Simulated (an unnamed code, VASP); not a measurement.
# Cross-check of HfS2 between VASP and the unnamed code, part 3 of 3

Wanted: the spread between two codes on one cell, functional and k mesh. The cell is taken from a series of runs on this material, whose earlier steps may have relaxed, scaled, displaced or heated it; both programs get it as it stands.

VASP 6.6.1 and the unnamed code.

So far: Set-up; VASP: zone-centre phonons, LDA, pair 1; the unnamed code: zone-centre phonons, LDA, pair 1.

**4. Side by side**

Known differences besides the potentials themselves: the two LDA forms differ slightly; fixed occupations in the unnamed code, narrow Gaussian smearing in VASP; VASP's response is taken on the typed mesh, the unnamed code refines its own for the field response alone; the data sets hold 38 valence electrons in the unnamed code (on its default PAW (the set named soft_2) files) and 22 in VASP; the cutoff is 260 eV in the unnamed code and 500 eV in VASP; VASP's log shows a relativistic correction to its local exchange, the unnamed code's none; the unnamed code's log warns that its cutoff lies below the recommended one. Total energies have different zeros and are not compared.

Compared:

| quantity | unnamed code | VASP | difference |
| --- | --- | --- | --- |
| ε∞ xx | 12.43 | 15.49 | -19.72 % |
| ε∞ yy | 12.43 | 15.49 | -19.72 % |
| ε∞ zz | 7.18 | 7.34 | -2.18 % |
| Born charge of Hf1 (mean of the diagonal) (e) | 5.35 | 6.09 | -0.74 |
| Born charge of S2 (mean of the diagonal) (e) | -2.68 | -3.05 | +0.37 |
| optical mode 1 to 2 (cm⁻¹) | 142.0 | 144.3 | -1.58 % |
| optical mode 3 to 4 (cm⁻¹) | 264.9 | 264.5 | +0.15 % |
| optical mode 5 (cm⁻¹) | 306.8 | 308.7 | -0.64 % |
| optical mode 6 (cm⁻¹) | 336.6 | 337.1 | -0.15 % |

Modes are paired by rising frequency, not by their patterns, so a pair may set unlike modes beside each other; they are those without the splitting of longitudinal modes.

**5. VASP: zone-centre phonons, LDA, pair 2**

Second derivatives magnify differences that forces hide, and they need a tight electronic threshold. The cell compared in this pair holds 62.20 Å³, against 61.27 Å³ for the pair before.

The input, INCAR:

```
SYSTEM = HfS2
PREC = Accurate
ENCUT = 500
EDIFF = 1E-08
NELM = 120
ISMEAR = 0
SIGMA = 0.01
LREAL = .FALSE.
ALGO = Normal
GGA = CA
NBANDS = 17
LASPH = .TRUE.
LORBIT = 11
LWAVE = .FALSE.
LCHARG = .FALSE.
ISIF = 2
IBRION = 8
LEPSILON = .TRUE.
GGA_COMPAT = .FALSE.
EFERMI = MIDGAP
KPAR = 2
```

The input, POSCAR:

```
HfS2
1.0
    3.5604407037      0.0000000000      0.0000000000
   -1.7802203518      3.0834320981      0.0000000000
    0.0000000000      0.0000000000      5.6656376678
Hf S
1 2
Direct
    0.0000000000      0.0000000000      0.0000000000
    0.6666666667      0.3333333333      0.7451827174
    0.3333333333      0.6666666667      0.2548172826
```

The input, KPOINTS:

```
Automatic mesh
0
Gamma
6 6 4
0 0 0
```

Potentials, in the order of the species: Hf_pv and S (LDA family, release 64).

The run is started by

```console
mpirun -np 2 vasp_std
```

Numbers of over 12 decimals in the logs are rounded to 6 here.

The program printed:

```text
[... set-up lines as in an earlier step ...]
 entering main loop
       N       E                     dE             d eps       ncg     rms          rms(c)
DAV:   1     0.828750488919E+02    0.82875E+02   -0.10766E+04   816   0.112E+03
DAV:   2    -0.219432730503E+02   -0.10482E+03   -0.10190E+03  1110   0.237E+02
DAV:   3    -0.265014363119E+02   -0.45582E+01   -0.45451E+01  1033   0.438E+01
DAV:   4    -0.265535758064E+02   -0.52139E-01   -0.52114E-01  1157   0.540E+00
[...]
DAV:  14    -0.248628099487E+02   -0.11468E-07   -0.20054E-07  1121   0.301E-03    0.563E-03
DAV:  15    -0.248628099383E+02    0.10424E-07   -0.43467E-08  1009   0.121E-03    0.130E-03
DAV:  16    -0.248628099382E+02    0.83901E-10   -0.72032E-09   563   0.465E-04
   1 F= -.24862810E+02 E0= -.24862810E+02  d E =0.000000E+00
 Linear response reoptimize wavefunctions to high precision
DAV:   1    -0.248628099384E+02   -0.17326E-09   -0.67393E-10   570   0.183E-04
DAV:   2    -0.248628099383E+02    0.43201E-10   -0.88715E-11   498   0.670E-05
 Linear response G [H, r] |phi>, progress :
  Direction:   1
[...]
RMM:  16    -0.103593102519E+00    0.47630E-08    0.76280E-08  4446   0.803E-05    0.216E-06
 first order change of Fermi-energy  -0.25176E-04
 force on displaced ion       2 direction 1 :  -4.960  -0.001  -0.001
 Born effective charge ion    2 direction 1 :  -4.168   0.000   0.000
 Linear response progress:
  Degree of freedom:   4/  4
       N       E                     dE             d eps       ncg     rms          rms(c)
RMM:   1    -0.123114433084E+00   -0.12311E+00    0.37691E-02  1944   0.192E+00
RMM:   2    -0.123150200829E+00   -0.35768E-04   -0.25818E-03  1320   0.327E-01    0.639E-01
RMM:   3    -0.123358244514E+00   -0.20804E-03   -0.80609E-04  1361   0.104E-01    0.336E-01
RMM:   4    -0.123610873600E+00   -0.25263E-03   -0.13551E-04  1414   0.485E-02    0.827E-02
[...]
RMM:  12    -0.123603554087E+00   -0.51642E-07    0.91515E-09  1540   0.118E-04    0.807E-06
RMM:  13    -0.123603568486E+00   -0.14399E-07    0.83332E-08  1615   0.106E-04    0.239E-06
RMM:  14    -0.123603576966E+00   -0.84809E-08    0.78219E-08  1498   0.104E-04    0.103E-06
 first order change of Fermi-energy  -0.17351E+00
 force on displaced ion       2 direction 3 :   0.000  -0.000 -10.638
 Born effective charge ion    2 direction 3 :   0.000  -0.000  -1.117
 Born effective charges drift removed
 Linear response finished
```

Hardware: 2 MPI ranks of Intel Xeon Platinum 8559C (Emerald Rapids), shared host.

Parts of OUTCAR (step 5):

```text
  Total       -0.0946771     -0.0946771     -0.1158122     -0.0000000      0.0000000     -0.0000000
  in kB       -2.4387585     -2.4387585     -2.9831696     -0.0000000      0.0000000     -0.0000000
  external PRESSURE =      -2.6202289 kB  Pullay stress =       0.0000000 kB

 POSITION                                       TOTAL-FORCE (eV/Angst)
 -----------------------------------------------------------------------------------
      0.00000      0.00000      0.00000        -0.000000      0.000000      0.000000
      1.78022      1.02781      4.22194         0.000000     -0.000000      0.048456
     -0.00000      2.05562      1.44370        -0.000000      0.000000     -0.048456
 -----------------------------------------------------------------------------------
    total drift:                                0.000000     -0.000000      0.000000

 MACROSCOPIC STATIC DIELECTRIC TENSOR (including local field effects in DFT)
 ------------------------------------------------------
          15.107762     0.000000     0.000000
           0.000000    15.107762    -0.000000
          -0.000000     0.000000     6.906389
 ------------------------------------------------------

 MACROSCOPIC STATIC DIELECTRIC TENSOR IONIC CONTRIBUTION
 ------------------------------------------------------
          52.573349     0.000000    -0.000000
           0.000000    52.573349     0.000000
          -0.000000     0.000000     0.879178
 ------------------------------------------------------

[... 1 part as in an earlier step ...]

[... 1 further part left out ...]
```

**6. The unnamed code: zone-centre phonons, LDA, pair 2**

The same cell, functional (in two slightly different forms) and mesh now go to the unnamed code.

The cell is taken from a series of runs on this material, whose earlier steps may have relaxed, scaled, displaced or heated it; both programs get it as it stands.

The input, input.yaml:

```yaml
crystal:
  lattice:
    - [3.5604407037, 0.0, 0.0]
    - [-1.7802203518, 3.0834320981, 0.0]
    - [0.0, 0.0, 5.6656376678]
  atoms:
    - { symbol: Hf, position: [0.0, 0.0, 0.0] }
    - { symbol: S, position: [0.6666666667, 0.3333333333, 0.7451827174] }
    - { symbol: S, position: [0.3333333333, 0.6666666667, 0.2548172826] }
kpoints:
  mp_grid: { grid: [6, 6, 4] }
hamiltonian:
  xc: lda
scf:
  occupations: { method: fixed }
output:
  eigenvalues: true
basis:
  ecutwfc: 260.0
phonons:
  method: dfpt
  dielectric: true
  rigid_motions: translations
```

The run is started by

```console
dft run input.yaml --threads 8 --pin off --max-ram 14336MiB --backend cpu --events-out ev --progress --plain --runs-dir out
```

The program printed:

```text
[...]
Crystal: 3 atoms, lattice volume = 62.200 Å³
Basis set: ecut = 260 eV, 603 PW (Γ), exchange–correlation on 40×40×60 points (8 copies of the dense FFT grid, shifted against one another)
Bands: 23, of which v1, the nominal top of the filled ones, is band 19 counted from 1 (18 counted from 0)
Symmetry: 12 space group operations
[...]
optical modes at Γ + LO–TO along q̂ = [1.0000, 0.0000, 0.0000]:
      ω (cm⁻¹)  modes    IR ((D/Å)²/amu)
[...]
optical modes at Γ + LO–TO along q̂ = [0.0000, 1.0000, 0.0000]:
      ω (cm⁻¹)  modes    IR ((D/Å)²/amu)
[...]
optical modes at Γ + LO–TO along q̂ = [0.0000, 0.0000, 1.0000]:
      ω (cm⁻¹)  modes    IR ((D/Å)²/amu)
        140.12      2            46.8814
        263.53      2             0.0000
        322.97      1             2.2124
        332.88      1             0.0000
[key lines of the parts left out:]
SCF converged after 10 iterations
Free energy (F): -17219.867171 eV
Fermi energy:    10.162886 eV
```

It took 51 s on 8 threads of Arm Neoverse V2, shared host; peak memory 2.7 GiB.

**7. Comparison**

What differs besides the data sets and the points named for the pairs above, as far as they apply: the data sets hold 38 valence electrons in the unnamed code (on its default PAW (the set named soft_2) files) and 22 in VASP. Total energies have different zeros and are not compared.

Both answers:

| quantity | unnamed code | VASP | difference |
| --- | --- | --- | --- |
| ε∞ xx | 12.18 | 15.11 | -19.40 % |
| ε∞ yy | 12.18 | 15.11 | -19.40 % |
| ε∞ zz | 6.78 | 6.91 | -1.77 % |
| Born charge of Hf1 (mean of the diagonal) (e) | 5.32 | 6.05 | -0.72 |
| Born charge of S2 (mean of the diagonal) (e) | -2.66 | -3.02 | +0.36 |
| optical mode 1 to 2 (cm⁻¹) | 140.1 | 142.3 | -1.51 % |
| optical mode 3 to 4 (cm⁻¹) | 263.5 | 263.1 | +0.16 % |
| optical mode 5 (cm⁻¹) | 305.2 | 306.9 | -0.57 % |
| optical mode 6 (cm⁻¹) | 332.9 | 333.4 | -0.14 % |

Modes are paired by rising frequency, not by their patterns, so a pair may set unlike modes beside each other; they are those without the splitting of longitudinal modes.

**8. The unnamed code: zone-centre phonons, LDA, pair 3**

Second derivatives magnify differences that forces hide, and they need a tight electronic threshold. The cell compared in this pair holds 63.13 Å³, against 62.20 Å³ for the pair before.

The cell is taken from a series of runs on this material, whose earlier steps may have relaxed, scaled, displaced or heated it; both programs get it as it stands.

input.yaml, the sections that differ from step 6:

```yaml
crystal:
  lattice:
    - [3.5670510932, 0.0, 0.0]
    - [-1.7835255466, 3.0891568633, 0.0]
    - [0.0, 0.0, 5.7293281003]
  atoms:
    - { symbol: Hf, position: [0.0, 0.0, 0.0] }
    - { symbol: S, position: [0.6666666667, 0.3333333333, 0.7482704636] }
    - { symbol: S, position: [0.3333333333, 0.6666666667, 0.2517295364] }
# kpoints, hamiltonian, scf, output, basis, phonons: as in step 6
```

The program printed:

```text
[...]
Crystal: 3 atoms, lattice volume = 63.132 Å³
Basis set: ecut = 260 eV, 603 PW (Γ), exchange–correlation on 40×40×64 points (8 copies of the dense FFT grid, shifted against one another)
Bands: 23, of which v1, the nominal top of the filled ones, is band 19 counted from 1 (18 counted from 0)
Symmetry: 12 space group operations
[...]
optical modes at Γ + LO–TO along q̂ = [1.0000, 0.0000, 0.0000]:
      ω (cm⁻¹)  modes    IR ((D/Å)²/amu)
[...]
optical modes at Γ + LO–TO along q̂ = [0.0000, 1.0000, 0.0000]:
      ω (cm⁻¹)  modes    IR ((D/Å)²/amu)
[...]
optical modes at Γ + LO–TO along q̂ = [0.0000, 0.0000, 1.0000]:
      ω (cm⁻¹)  modes    IR ((D/Å)²/amu)
        138.71      2            46.8389
        262.35      2             0.0000
        322.46      1             2.1635
        329.81      1             0.0000
[key lines of the parts left out:]
SCF converged after 10 iterations
Free energy (F): -17219.869554 eV
Fermi energy:    9.848256 eV
```

It took 54 s on 8 threads of Arm Neoverse V2, shared host; peak memory 2.7 GiB.

**9. VASP: zone-centre phonons, LDA, pair 3**

The same cell, functional (in two slightly different forms) and mesh now go to VASP, with its own data sets.

INCAR is that of step 5.

The input, POSCAR:

```
HfS2
1.0
    3.5670510932      0.0000000000      0.0000000000
   -1.7835255466      3.0891568633      0.0000000000
    0.0000000000      0.0000000000      5.7293281003
Hf S
1 2
Direct
    0.0000000000      0.0000000000      0.0000000000
    0.6666666667      0.3333333333      0.7482704636
    0.3333333333      0.6666666667      0.2517295364
```

KPOINTS is that of step 5.

The run is started by

```console
mpirun -np 2 vasp_std
```

The program printed:

```text
[... set-up lines as in an earlier step ...]
 entering main loop
       N       E                     dE             d eps       ncg     rms          rms(c)
DAV:   1     0.872167363179E+02    0.87217E+02   -0.10918E+04   824   0.112E+03
DAV:   2    -0.218656058727E+02   -0.10908E+03   -0.10618E+03  1098   0.239E+02
DAV:   3    -0.265191844739E+02   -0.46536E+01   -0.46429E+01  1128   0.441E+01
DAV:   4    -0.265685153563E+02   -0.49331E-01   -0.49315E-01  1102   0.522E+00
[...]
DAV:  13    -0.248617864855E+02   -0.76126E-06   -0.85920E-06  1073   0.182E-02    0.467E-03
DAV:  14    -0.248617864866E+02   -0.11546E-08   -0.15863E-07  1088   0.269E-03    0.411E-03
DAV:  15    -0.248617864832E+02    0.34643E-08   -0.22232E-08   889   0.101E-03
   1 F= -.24861786E+02 E0= -.24861786E+02  d E =0.000000E+00
 Linear response reoptimize wavefunctions to high precision
DAV:   1    -0.248617864830E+02    0.17462E-09   -0.68316E-09   932   0.470E-04
DAV:   2    -0.248617864830E+02   -0.52296E-10   -0.15461E-10   508   0.863E-05
 Linear response G [H, r] |phi>, progress :
  Direction:   1
[...]
RMM:  22    -0.103654275668E+00    0.36498E-10    0.14974E-07  4585   0.132E-04    0.632E-08
 first order change of Fermi-energy  -0.25875E-04
 force on displaced ion       2 direction 1 :  -4.911  -0.000  -0.001
 Born effective charge ion    2 direction 1 :  -4.154   0.000   0.000
 Linear response progress:
  Degree of freedom:   4/  4
       N       E                     dE             d eps       ncg     rms          rms(c)
RMM:   1    -0.123342907121E+00   -0.12334E+00    0.36710E-02  1942   0.192E+00
RMM:   2    -0.123359808145E+00   -0.16901E-04   -0.26083E-03  1323   0.328E-01    0.634E-01
RMM:   3    -0.123558654580E+00   -0.19885E-03   -0.79458E-04  1364   0.104E-01    0.334E-01
RMM:   4    -0.123807571223E+00   -0.24892E-03   -0.13648E-04  1415   0.485E-02    0.814E-02
[...]
RMM:  18    -0.123797891094E+00   -0.34112E-09   -0.56104E-07  1259   0.160E-04    0.201E-07
RMM:  19    -0.123797891086E+00    0.78383E-11   -0.69715E-07  1264   0.160E-04    0.178E-07
RMM:  20    -0.123797891180E+00   -0.93598E-10   -0.65076E-07  1273   0.160E-04    0.454E-08
 first order change of Fermi-energy  -0.12845E+00
 force on displaced ion       2 direction 3 :  -0.000  -0.000 -10.484
 Born effective charge ion    2 direction 3 :   0.000   0.000  -1.078
 Born effective charges drift removed
 Linear response finished
```

OUTCAR, selected parts (step 9):

```text
  Total       -0.2558706     -0.2558706     -0.3056022      0.0000000      0.0000000      0.0000000
  in kB       -6.4934873     -6.4934873     -7.7555770      0.0000000      0.0000000      0.0000000
  external PRESSURE =      -6.9141839 kB  Pullay stress =       0.0000000 kB

 POSITION                                       TOTAL-FORCE (eV/Angst)
 -----------------------------------------------------------------------------------
      0.00000      0.00000      0.00000         0.000000     -0.000000      0.000000
      1.78353      1.02972      4.28709         0.000000     -0.000000      0.047315
     -0.00000      2.05944      1.44224        -0.000000      0.000000     -0.047315
 -----------------------------------------------------------------------------------
    total drift:                               -0.000000     -0.000000      0.000000

 MACROSCOPIC STATIC DIELECTRIC TENSOR (including local field effects in DFT)
 ------------------------------------------------------
          14.759319     0.000000     0.000000
           0.000000    14.759319    -0.000000
          -0.000000     0.000000     6.509590
 ------------------------------------------------------

 MACROSCOPIC STATIC DIELECTRIC TENSOR IONIC CONTRIBUTION
 ------------------------------------------------------
          52.464946     0.000000     0.000000
           0.000000    52.464946     0.000000
           0.000000     0.000000     0.811563
 ------------------------------------------------------

[... 1 part as in an earlier step ...]

[... 1 further part left out ...]
```

**10. Comparison**

What differs besides the data sets and the points named for the pairs above, as far as they apply: the data sets hold 38 valence electrons in the unnamed code (on its default PAW (the set named soft_2) files) and 22 in VASP. Total energies have different zeros and are not compared.

The two programs side by side:

| quantity | unnamed code | VASP | difference |
| --- | --- | --- | --- |
| ε∞ xx | 11.94 | 14.76 | -19.07 % |
| ε∞ yy | 11.94 | 14.76 | -19.07 % |
| ε∞ zz | 6.42 | 6.51 | -1.45 % |
| Born charge of Hf1 (mean of the diagonal) (e) | 5.31 | 6.01 | -0.70 |
| Born charge of S2 (mean of the diagonal) (e) | -2.66 | -3.00 | +0.35 |
| optical mode 1 to 2 (cm⁻¹) | 138.7 | 140.9 | -1.56 % |
| optical mode 3 to 4 (cm⁻¹) | 262.4 | 262.1 | +0.10 % |
| optical mode 5 (cm⁻¹) | 304.3 | 305.9 | -0.52 % |
| optical mode 6 (cm⁻¹) | 329.8 | 330.2 | -0.12 % |

Modes are paired by rising frequency, not by their patterns, so a pair may set unlike modes beside each other; they are those without the splitting of longitudinal modes.

**11. Outcome**

| Property | Result |
| --- | --- |
| difference in ε∞ xx (zone-centre phonons, LDA, pair 1) | -20 % |
| difference in ε∞ xx (zone-centre phonons, LDA, pair 2) | -19 % |
| difference in ε∞ xx (zone-centre phonons, LDA, pair 3) | -19 % |

The difference in ε∞ xx is -20 % (zone-centre phonons, LDA, pair 1), beyond the 5 % picked in this series as the mark of a large difference. The data sets hold unlike numbers of valence electrons (38 in the unnamed code and 22 in VASP), so part of the differences may come from the potentials. What causes the difference of the zone-centre phonons, LDA, pair 1 pair stays open here; the unnamed code's own log doubts the convergence of this run. What causes the difference of the zone-centre phonons, LDA, pair 2 pair stays open here; the unnamed code's own log doubts the convergence of this run. What causes the difference of the zone-centre phonons, LDA, pair 3 pair stays open here; the unnamed code's own log doubts the convergence of this run. Such differences can come from data sets, numerical settings and the points named under the comparisons, not from the functional's error against experiment.

**Going back: too coarse a k mesh for the dielectric tensor**

The dielectric tensor of VASP's phonon run in step 5 comes from a 6×6×4 mesh. It converges far more slowly with the k mesh than the energy does, because the transitions with the least energy weigh most and often lie in a small part of the zone. VASP doesn't warn of that, so only denser meshes can show it.

The rerun has a denser mesh (without the modes, to save time). Changes to INCAR:

```diff
-IBRION = 8
```

KPOINTS:

```
Automatic mesh
0
Gamma
24 24 16
0 0 0
```

VASP rounds the bands to 24 for these ranks. Before and after:

| run | k mesh | ε∞ xx | ε∞ zz |
| --- | --- | --- | --- |
| first run | 6×6×4 | 15.108 | 6.906 |
| the same again | 6×6×4 | 15.108 | 6.906 |
| test | 9×9×6 | 12.806 | 6.767 |
| test | 12×12×8 | 12.218 | 6.754 |
| test | 18×18×12 | 12.038 | 6.752 |
| rerun | 24×24×16 | 12.029 | 6.752 |

The last step of the series changes these results by at most 0.010 in ε∞, which is about how well the rerun is converged in this setting. The first run was on 2 MPI ranks of Intel Xeon Platinum 8559C (Emerald Rapids), shared host. The new runs used another build of VASP 6.6.1, on 16 MPI ranks of AMD EPYC (Zen 4) in a virtual machine, shared host.

The same test was made on these other runs of the study:

| run | quantity | first | rerun |
| --- | --- | --- | --- |
| LDA phonon run, first cell vector 3.553 Å, rerun on 24×24×16 | ε∞ xx | 15.486 | 12.275 |
|  | ε∞ zz | 7.340 | 7.143 |
| LDA phonon run, first cell vector 3.567 Å (step 9), rerun on 24×24×16 | ε∞ xx | 14.759 | 11.797 |
|  | ε∞ zz | 6.510 | 6.388 |

ε∞ xx goes from 15.108 to 12.029 (-20.4 %) and ε∞ zz goes from 6.906 to 6.752 (-2.2 %). The new values replace the first ones. Whatever else rests on the first run is still printed as it gave it, and may be off too.

Beside the unnamed code, whose run is unchanged and keeps its own mesh (differences are the unnamed code less VASP):

| quantity | unnamed code | VASP, first | VASP, rerun | difference, first | difference, rerun |
| --- | --- | --- | --- | --- | --- |
| ε∞ xx, LDA phonon run, first cell vector 3.553 Å | 12.433 | 15.486 | 12.275 | -3.054 | +0.157 |
| ε∞ xx, LDA phonon run, first cell vector 3.560 Å (step 5) | 12.177 | 15.108 | 12.029 | -2.931 | +0.148 |
| ε∞ xx, LDA phonon run, first cell vector 3.567 Å (step 9) | 11.944 | 14.759 | 11.797 | -2.815 | +0.147 |
| mean Born charge of the first Hf (e), LDA phonon run, first cell vector 3.553 Å | 5.352 | 6.092 | 5.329 | -0.740 | +0.024 |
| mean Born charge of the first Hf (e), LDA phonon run, first cell vector 3.560 Å (step 5) | 5.324 | 6.049 | 5.309 | -0.725 | +0.015 |
| mean Born charge of the first Hf (e), LDA phonon run, first cell vector 3.567 Å (step 9) | 5.314 | 6.010 | 5.290 | -0.695 | +0.025 |
| mean Born charge of the first S (e), LDA phonon run, first cell vector 3.553 Å | -2.676 | -3.046 | -2.664 | +0.370 | -0.012 |
| mean Born charge of the first S (e), LDA phonon run, first cell vector 3.560 Å (step 5) | -2.662 | -3.025 | -2.655 | +0.362 | -0.008 |

The rerun lies closer to the unnamed code in every row, so VASP's set-up was at least part of the first difference there.

[Lines on the potential files, build, host, timing and source positions are cut from VASP's logs without a mark.]

[Logs are printed without paths, hosts, clocks, repeated set-up lines and the standing remarks that a program may print on its own settings, such as how far it seeks lower states.]

[Hosts, paths, dates, database ids (printed as entryN), source tags and the programs' standing remarks are cut or masked in the printed files.]

[VASP runs that did not converge can be left out without a line of their own.]
